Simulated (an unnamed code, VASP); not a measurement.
## Cross-check of TiO2 between VASP and the unnamed code

One calculation is typed for both programs; each brings its own data sets. How far apart do they land? The cell is taken from a series of runs on this material, whose earlier steps may have relaxed, scaled, displaced or heated it; both programs get it as it stands.

Program: the unnamed code. Level of theory: plane waves, with VASP 6.6.1 beside it; PBE. Results are calculated unless marked as measured.

## 1. The structure

The cell holds 3 atoms: 1 Ti and 2 O. Cell: a = 2.929 Å, b = 2.974 Å, c = 28.308 Å, α = 90.0°, β = 90.0°, γ = 119.5°. Vacuum lies along c.

## 2. The unnamed code: zone-centre phonons, PBE, pair 1

The unnamed code runs on its PAW soft_1 files.

Second derivatives magnify differences that forces hide, and they need a tight electronic threshold.

Input file input.yaml:

```yaml
crystal:
  lattice:
    - [2.9294873022, 0.0, 0.0]
    - [-1.4647436511, 2.5887861468, 0.0]
    - [0.0, 0.0, 28.308]
  atoms:
    - { symbol: Ti, position: [0.0, 0.0, 0.3532570298] }
    - { symbol: O, position: [0.3329048748, 0.6658097496, 0.3877904679] }
    - { symbol: O, position: [0.6670951252, 0.3341902504, 0.3187235917] }
  periodic: [true, true, false]
kpoints:
  mp_grid: { grid: [9, 9, 1] }
hamiltonian:
  xc: pbe
  pseudopotentials: { kind: paw, paw: { folder: soft_1 } }
scf:
  occupations: { method: fixed }
output:
  eigenvalues: true
phonons:
  method: dfpt
```

Run with:

```console
dft run input.yaml --threads 4 --pin off --max-ram 16384MiB --backend cpu --events-out ev --progress --plain --runs-dir out
```

Numbers of over 12 decimals in the logs are rounded to 6 here.

The program printed:

```text
Warning: crystal.symmetry: narrowed to the stabiliser of the run's FFT grids — unitary ops 4 → 2. A phonons.method: dfpt run fills in the rows of the dynamical matrix that it does not solve by its symmetry operations, which is exact only for operations that map its FFT grids onto themselves: filled in by any other, the frequencies could depend on the order in which like atoms are typed, or, by more than the grids' own error, on where the crystal sits among the grids' points. Excluded: 2 operations. The run can therefore solve more perturbations, solve them on more k-points, or both, and cost more. [rest of the remark cut]
Engine: dft, aarch64-unknown-linux-gnu
Pseudopotentials: kind: paw
Pseudopotential: Ti, paw, valence charge 12, recommended cutoff 420 eV (normal), soft_1/Ti.paw
Pseudopotential: O, paw, valence charge 6, recommended cutoff 420 eV (normal), soft_1/O.paw
Functional definition: PBE
  parameter kappa = 0.804
  parameter beta = 0.066725
  exchange = pbe_x(kappa = kappa, mu = beta*pi^2/3)
  correlation = pbe_c(beta = beta)
Crystal: 3 atoms, lattice volume = 214.683 Å³
Basis set: ecut = 420 eV, 4119 PW (Γ), exchange–correlation on 40×40×384 points (8 copies of the dense FFT grid, shifted against one another)
Bands: 16, of which v1, the nominal top of the filled ones, is band 12 counted from 1 (11 counted from 0)
Symmetry: 4 space group operations
k-points: 25 of 81 (irreducible under 2 space group operations, time reversal used)
Non-local potential: Ti, projectors of the file, l = 0: 3, l = 1: 2, l = 2: 3, l = 3: 1
Non-local potential: O, projectors of the file, l = 0: 2, l = 1: 2, l = 2: 1
PAW form: soft (Blöchl's): semilocal exchange-correlation on the pseudo side does not see the compensation charge
PAW one-centre angular grid: Ti, 590 points (default); XC on 64 Gauss nodes
PAW one-centre angular grid: O, 110 points (default); XC on 64 Gauss nodes
Initial density: superposition of atomic densities (neutral atoms: chi_scale 0, normalization atom)
Initial wavefunctions: pseudopotential atomic-orbital guess
Functional: x = pbe(κ = 0.804, μ = 0.219515), c = pbe(β = 0.066725)
SCF iter   1: F=—  HF=-3642.737727 eV  |F-HF|=—  |Δ(HF+E_count)|=         —  Δρ=9.04e-2  dr2=1.82e1  ethr=3.10e-3  ⟨swp⟩=6.7  Hψ=2419  notcnv=0  defer=47
preconditioner: auto → none  [insulator: Δε(μ)=6.421 eV  Ē_g=13.311 eV  n_scr=16 (ndim 8)  ℏωp=10.1 eV  f_vac=0.799  ε∞_Penn≈1.6]
SCF iter   2: F=—  HF=-3645.947184 eV  |F-HF|=—  |Δ(HF+E_count)|=    3.21e0  Δρ=2.03e-1  dr2=1.02e2  ethr=3.10e-3  ⟨swp⟩=5.8  Hψ=1713  notcnv=0  defer=44  recentre
SCF iter   3: F=—  HF=-3639.639318 eV  |F-HF|=—  |Δ(HF+E_count)|=    6.31e0  Δρ=4.89e-2  dr2=6.08e0  ethr=3.10e-3  ⟨swp⟩=5.0  Hψ=1512  notcnv=0  defer=44
SCF iter   4: F=—  HF=-3638.461594 eV  |F-HF|=—  |Δ(HF+E_count)|=    1.18e0  Δρ=1.75e-2  dr2=7.54e-1  ethr=3.10e-3  ⟨swp⟩=3.5  Hψ=1164  notcnv=0  defer=39
SCF iter   5: F=—  HF=-3638.413967 eV  |F-HF|=—  |Δ(HF+E_count)|=   4.76e-2  Δρ=1.44e-2  dr2=5.52e-1  ethr=3.10e-3  ⟨swp⟩=3.2  Hψ=929  notcnv=0  defer=35
SCF iter   6: F=—  HF=-3638.359280 eV  |F-HF|=—  |Δ(HF+E_count)|=   5.47e-2  Δρ=1.01e-2  dr2=2.82e-1  ethr=2.30e-3  ⟨swp⟩=2.8  Hψ=784  notcnv=0  defer=38
SCF iter   7: F=—  HF=-3638.319773 eV  |F-HF|=—  |Δ(HF+E_count)|=   3.95e-2  Δρ=5.80e-3  dr2=9.14e-2  ethr=1.18e-3  ⟨swp⟩=2.3  Hψ=586  notcnv=0  defer=40
SCF iter   8: F=—  HF=-3638.309371 eV  |F-HF|=—  |Δ(HF+E_count)|=   1.04e-2  Δρ=6.31e-4  dr2=2.85e-4  ethr=3.81e-4  ⟨swp⟩=2.8  Hψ=817  notcnv=0  defer=41
SCF iter   9: F=—  HF=-3638.309766 eV  |F-HF|=—  |Δ(HF+E_count)|=   3.95e-4  Δρ=1.02e-3  dr2=2.99e-3  ethr=1.19e-6  ⟨swp⟩=3.8  Hψ=1089  notcnv=0  defer=50
SCF iter  10: F=—  HF=-3638.309295 eV  |F-HF|=—  |Δ(HF+E_count)|=   4.71e-4  Δρ=4.05e-4  dr2=3.42e-4  ethr=1.19e-6  ⟨swp⟩=2.7  Hψ=719  notcnv=0  defer=50
SCF iter  11: F=—  HF=-3638.309214 eV  |F-HF|=—  |Δ(HF+E_count)|=   8.08e-5  Δρ=7.15e-5  dr2=1.13e-5  ethr=1.19e-6  ⟨swp⟩=3.5  Hψ=832  notcnv=0  defer=49
SCF iter  12: F=—  HF=-3638.309216 eV  |F-HF|=—  |Δ(HF+E_count)|=   1.16e-6  Δρ=7.32e-6  dr2=1.07e-7  ethr=4.73e-8  ⟨swp⟩=3.4  Hψ=778  notcnv=0  defer=47
SCF iter  13: F=—  HF=-3638.309288 eV  |F-HF|=—  |Δ(HF+E_count)|=   7.23e-5  Δρ=2.03e-6  dr2=7.12e-9  ethr=4.45e-10  ⟨swp⟩=3.2  Hψ=880  notcnv=0  defer=45
SCF iter  14: F=-3638.309288 eV  HF=-3638.309288 eV  |F-HF|=5.55e-11  |Δ(HF+E_count)|=   3.99e-9  Δρ=2.08e-7  dr2=6.92e-11  ethr=1.00e-12  ⟨swp⟩=16.4  Hψ=4630  notcnv=0
SCF 1 converged in 14 iterations: F = -3638.309288 eV  dr2 = 6.92e-11
  greatest PAW one-centre occupation: 0.999 electrons in one spin orbital (limit 2), on the Ti atom at site 0 (counted from 0), in its partial waves of l = 0
DFPT response loops at Γ: preconditioner auto → none (the input reference at scf.mixing.eps_inf says where Resta's filter doesn't serve); β = 0.50; Broyden in place of MSR1
SCF converged after 14 iterations
Free energy (F): -3638.309288 eV
Harris-Foulkes:  -3638.309288 eV  (|F-HF|=5.55e-11)
Internal energy: -3638.309288 eV  (E = F + TS)
E sigma→0 (E₀):  -3638.309288 eV
Fermi energy:    -8.407395 eV
--- Per-component energies (eV) ---
  E_band       = -599.264921
  E_kinetic    = 615.941557
  E_local      = -43619.374516  (includes V_loc(G=0)·N_el)
  E_nonlocal   = 161.650517
  E_hartree    = 21414.015962
  E_xc         = -260.292604
  E_vxc        = -329.392656  (∫ρ·V_xc dr)
  E_paw        = -1364.805455  (= ΣΔE_a)
  E_vpaw       = -256.122955  (= ΣTr[D̂ρ^β])
  E_aug_tail   = 0.001511  (compensation charges beyond the density's cutoff)
  E_ewald      = 19414.553740
  E_smearing   = -0.000000  (= −TS)
  E_closure    = 0.000000  (closes the sum)
  Σ components = -3638.309288   (vs F -3638.309288, Δ=0.00e0)
--- Band table (eV; the first three rows and the last of 25) ---
  k-point 0: bands = [... 8 lower, -11.8916, -9.0213, -8.5503, -8.4590, -5.6244, -5.5299, -3.8690, -1.4277]
  k-point 1: bands = [... 8 lower, -11.7695, -9.1823, -8.7475, -8.7076, -5.4637, -5.2601, -3.9124, -1.8206]
  k-point 2: bands = [... 8 lower, -11.4734, -10.2569, -9.1510, -8.4402, -5.2737, -4.7905, -4.0577, -2.3277]
  k-point 24: bands = [... 8 lower, -10.8847, -10.2453, -10.0953, -8.7132, -4.9535, -4.5139, -4.3070, -2.0620]
--- Phonons (Γ-DFPT): 9 representative perturbations + reference, on 25 of 81 k-points (Σ response iterations 42) ---
  ASR residual: 2.103e-4 → 0.000e0 eV/Å²; symmetrization residual: 4.265e-6 eV/Å²
  The last average, over the group as it would stand without the narrowing to the FFT grids, took up to 1.123e-6 eV/Å² of the zone centre's force constants
  ASR residual per site (eV/Å²): 2.10e-4 1.60e-4 1.59e-4
  Γ frequencies (cm⁻¹): 0.00 0.00 0.00 134.27 170.28 479.62 492.63 586.81 631.99
  non-analytic LO–TO correction: not included (Born effective charges unavailable; polar crystals: no LO–TO splitting at Γ)
```

Wall time 23 s (4 threads of Arm Neoverse V1, shared host); peak memory 0.71 GiB.

(Continued in part 2 of 3.)

[Lines on the potential files, build, host, timing and source positions are cut from VASP's logs without a mark.]

[Logs are printed without paths, hosts, clocks, repeated set-up lines and the standing remarks that a program may print on its own settings, such as how far it seeks lower states.]

[Hosts, paths, dates, database ids (printed as entryN), source tags and the programs' standing remarks are cut or masked in the printed files.]

[VASP runs that did not converge can be left out without a line of their own.]
